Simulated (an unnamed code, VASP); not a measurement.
# Cross-check of SnO2 between VASP and the unnamed code

Aim: how closely do two programs agree when they are given the same cell, functional and k mesh? The cell is taken from a series of runs on this material, whose earlier steps may have relaxed, scaled, displaced or heated it; both programs get it as it stands.

Calculated with the unnamed code; plane waves, with VASP 6.6.1 beside it; PBE.

## (1) Set-up

The cell holds 3 atoms: 1 Sn and 2 O. Cell: a = 3.227 Å, b = 3.203 Å, c = 28.308 Å, α = 90.0°, β = 90.0°, γ = 120.2°. Vacuum lies along c.

Coordinates:

```cif
data_structure
_symmetry_space_group_name_H-M 'P 1'
_symmetry_Int_Tables_number 1
_cell_length_a 3.2273
_cell_length_b 3.2031
_cell_length_c 28.3080
_cell_angle_alpha 90.000
_cell_angle_beta 90.000
_cell_angle_gamma 120.250
_cell_volume 252.78
loop_
_atom_site_label
_atom_site_type_symbol
_atom_site_fract_x
_atom_site_fract_y
_atom_site_fract_z
_atom_site_occupancy
Sn1 Sn 0.00000 0.00000 0.35326 1
O2 O 0.33345 0.66690 0.38924 1
O3 O 0.66655 0.33310 0.31727 1
```

## (2) the unnamed code: zone-centre phonons, PBE, pair 1

The unnamed code runs on its PAW soft_1 files.

Second derivatives magnify differences that forces hide, and they need a tight electronic threshold.

File input.yaml:

```yaml
crystal:
  lattice:
    - [3.2272770113, 0.0, 0.0]
    - [-1.6136385057, 2.766954838, 0.0]
    - [0.0, 0.0, 28.308]
  atoms:
    - { symbol: Sn, position: [0.0, 0.0, 0.3532570298] }
    - { symbol: O, position: [0.3334513622, 0.6669027243, 0.3892442242] }
    - { symbol: O, position: [0.6665486378, 0.3330972757, 0.3172698354] }
  periodic: [true, true, false]
kpoints:
  mp_grid: { grid: [9, 9, 1] }
hamiltonian:
  xc: pbe
  pseudopotentials: { kind: paw, paw: { folder: soft_1 } }
scf:
  occupations: { method: fixed }
output:
  eigenvalues: true
phonons:
  method: dfpt
```

On the command line:

```sh
$ dft run input.yaml --threads 4 --pin off --max-ram 16384MiB --backend cpu --events-out ev --progress --plain --runs-dir out
```

Numbers of over 12 decimals in the logs are rounded to 6 here.

Log:

```text
Warning: crystal.symmetry: narrowed to the stabiliser of the run's FFT grids — unitary ops 4 → 2. A phonons.method: dfpt run fills in the rows of the dynamical matrix that it does not solve by its symmetry operations, which is exact only for operations that map its FFT grids onto themselves: filled in by any other, the frequencies could depend on the order in which like atoms are typed, or, by more than the grids' own error, on where the crystal sits among the grids' points. Excluded: 2 operations. The run can therefore solve more perturbations, solve them on more k-points, or both, and cost more. [rest of the remark cut]
Engine: dft, aarch64-unknown-linux-gnu
Pseudopotentials: kind: paw
Pseudopotential: Sn, paw, valence charge 14, recommended cutoff 420 eV (normal), soft_1/Sn.paw
Pseudopotential: O, paw, valence charge 6, recommended cutoff 420 eV (normal), soft_1/O.paw
Functional definition: PBE
  parameter kappa = 0.804
  parameter beta = 0.066725
  exchange = pbe_x(kappa = kappa, mu = beta*pi^2/3)
  correlation = pbe_c(beta = beta)
Crystal: 3 atoms, lattice volume = 252.783 Å³
Basis set: ecut = 420 eV, 5003 PW (Γ), exchange–correlation on 48×48×384 points (8 copies of the dense FFT grid, shifted against one another)
Bands: 17, of which v1, the nominal top of the filled ones, is band 13 counted from 1 (12 counted from 0)
Symmetry: 4 space group operations
k-points: 25 of 81 (irreducible under 2 space group operations, time reversal used)
Non-local potential: Sn, projectors of the file, l = 0: 2, l = 1: 2, l = 2: 2, l = 3: 1
Non-local potential: O, projectors of the file, l = 0: 2, l = 1: 2, l = 2: 1
PAW form: soft (Blöchl's): semilocal exchange-correlation on the pseudo side does not see the compensation charge
PAW one-centre angular grid: Sn, 590 points (default); XC on 64 Gauss nodes
PAW one-centre angular grid: O, 110 points (default); XC on 64 Gauss nodes
Initial density: superposition of atomic densities (neutral atoms: chi_scale 0, normalization atom)
Initial wavefunctions: pseudopotential atomic-orbital guess
Functional: x = pbe(κ = 0.804, μ = 0.219515), c = pbe(β = 0.066725)
SCF iter   1: F=—  HF=-7161.543366 eV  |F-HF|=—  |Δ(HF+E_count)|=         —  Δρ=6.28e-2  dr2=1.05e1  ethr=3.10e-3  ⟨swp⟩=7.4  Hψ=2619  notcnv=0  defer=44
preconditioner: auto → none  [insulator: Δε(μ)=4.420 eV  Ē_g=19.315 eV  n_scr=16 (ndim 8)  ℏωp=11.9 eV  f_vac=0.805  ε∞_Penn≈1.4]
SCF iter   2: F=—  HF=-7159.508253 eV  |F-HF|=—  |Δ(HF+E_count)|=    2.04e0  Δρ=4.52e-2  dr2=3.22e0  ethr=3.10e-3  ⟨swp⟩=5.4  Hψ=1624  notcnv=0  defer=50
SCF iter   3: F=—  HF=-7158.620231 eV  |F-HF|=—  |Δ(HF+E_count)|=   8.88e-1  Δρ=9.80e-3  dr2=1.14e-1  ethr=3.10e-3  ⟨swp⟩=4.9  Hψ=1368  notcnv=0  defer=44
SCF iter   4: F=—  HF=-7158.611550 eV  |F-HF|=—  |Δ(HF+E_count)|=   8.68e-3  Δρ=1.05e-3  dr2=2.79e-3  ethr=4.39e-4  ⟨swp⟩=3.6  Hψ=942  notcnv=0  defer=50
SCF iter   5: F=—  HF=-7158.610463 eV  |F-HF|=—  |Δ(HF+E_count)|=   1.09e-3  Δρ=3.72e-4  dr2=1.53e-4  ethr=1.07e-5  ⟨swp⟩=4.4  Hψ=1096  notcnv=0  defer=50
SCF iter   6: F=—  HF=-7158.610430 eV  |F-HF|=—  |Δ(HF+E_count)|=   3.29e-5  Δρ=1.41e-4  dr2=2.50e-5  ethr=5.89e-7  ⟨swp⟩=3.6  Hψ=1001  notcnv=0  defer=50
SCF iter   7: F=—  HF=-7158.610429 eV  |F-HF|=—  |Δ(HF+E_count)|=   1.37e-6  Δρ=3.02e-5  dr2=1.20e-6  ethr=9.61e-8  ⟨swp⟩=2.8  Hψ=721  notcnv=0  defer=50
SCF iter   8: F=—  HF=-7158.610431 eV  |F-HF|=—  |Δ(HF+E_count)|=   1.86e-6  Δρ=2.88e-6  dr2=1.22e-8  ethr=4.63e-9  ⟨swp⟩=3.0  Hψ=908  notcnv=0  defer=50
SCF iter   9: F=—  HF=-7158.610431 eV  |F-HF|=—  |Δ(HF+E_count)|=   4.49e-9  Δρ=3.36e-7  dr2=1.54e-10  ethr=4.68e-11  ⟨swp⟩=3.6  Hψ=992  notcnv=0  defer=50
SCF iter  10: F=-7158.610431 eV  HF=-7158.610431 eV  |F-HF|=4.46e-11  |Δ(HF+E_count)|=  1.00e-11  Δρ=6.59e-8  dr2=8.38e-12  ethr=1.00e-12  ⟨swp⟩=25.0  Hψ=5123  notcnv=0
SCF 1 converged in 10 iterations: F = -7158.610431 eV  dr2 = 8.38e-12
  greatest PAW one-centre occupation: 0.996 electrons in one spin orbital (limit 2), on the Sn atom at site 0 (counted from 0), in its partial waves of l = 2
DFPT response loops at Γ: preconditioner auto → none (the input reference at scf.mixing.eps_inf says where Resta's filter doesn't serve); β = 0.50; Broyden in place of MSR1
SCF converged after 10 iterations
Free energy (F): -7158.610431 eV
Harris-Foulkes:  -7158.610431 eV  (|F-HF|=4.46e-11)
Internal energy: -7158.610431 eV  (E = F + TS)
E sigma→0 (E₀):  -7158.610431 eV
Fermi energy:    -8.367726 eV
--- Per-component energies (eV) ---
  E_band       = -504.845131
  E_kinetic    = 505.975638
  E_local      = -43373.948159  (includes V_loc(G=0)·N_el)
  E_nonlocal   = 249.769060
  E_hartree    = 21394.991064
  E_xc         = -267.782538
  E_vxc        = -261.646852  (∫ρ·V_xc dr)
  E_paw        = -4698.431002  (= ΣΔE_a)
  E_vpaw       = -414.978760  (= ΣTr[D̂ρ^β])
  E_aug_tail   = 0.001829  (compensation charges beyond the density's cutoff)
  E_ewald      = 19030.813677
  E_smearing   = -0.000000  (= −TS)
  E_closure    = 0.000000  (closes the sum)
  Σ components = -7158.610431   (vs F -7158.610431, Δ=0.00e0)
--- Band table (eV; the first three rows and the last of 25) ---
  k-point 0: bands = [... 9 lower, -9.4890, -9.0650, -9.0295, -8.9249, -5.6668, -2.5467, -0.2175, -0.2113]
  k-point 1: bands = [... 9 lower, -9.8208, -9.3713, -8.9391, -8.6626, -5.0815, -2.1155, -0.0320, 0.0396]
  k-point 2: bands = [... 9 lower, -10.3725, -9.5998, -8.8236, -8.5469, -3.9633, -1.3327, 0.4052, 0.7893]
  k-point 24: bands = [... 9 lower, -11.2176, -9.9950, -8.9110, -8.3677, -2.5972, 0.3782, 0.7211, 2.4760]
--- Phonons (Γ-DFPT): 9 representative perturbations + reference, on 25 of 81 k-points (Σ response iterations 40) ---
  ASR residual: 2.043e-4 → 0.000e0 eV/Å²; symmetrization residual: 1.056e-5 eV/Å²
  The last average, over the group as it would stand without the narrowing to the FFT grids, took up to 8.142e-6 eV/Å² of the zone centre's force constants
  ASR residual per site (eV/Å²): 2.04e-4 1.45e-5 1.64e-5
  Γ frequencies (cm⁻¹): 0.00 0.00 0.00 381.12 391.62 428.49 433.68 478.73 531.21
  non-analytic LO–TO correction: not included (Born effective charges unavailable; polar crystals: no LO–TO splitting at Γ)
```

It took 27 s on 4 threads of Arm Neoverse V2, shared host; peak memory 0.8 GiB.

The column dr2 measures how far the density is from self-consistency, as an energy; F and HF (Harris–Foulkes) agree once it is small.

(Continued in part 2 of 3.)

[Lines on the potential files, build, host, timing and source positions are cut from VASP's logs without a mark.]

[Logs are printed without paths, hosts, clocks, repeated set-up lines and the standing remarks that a program may print on its own settings, such as how far it seeks lower states.]

[Hosts, paths, dates, database ids (printed as entryN), source tags and the programs' standing remarks are cut or masked in the printed files.]

[VASP runs that did not converge can be left out without a line of their own.]
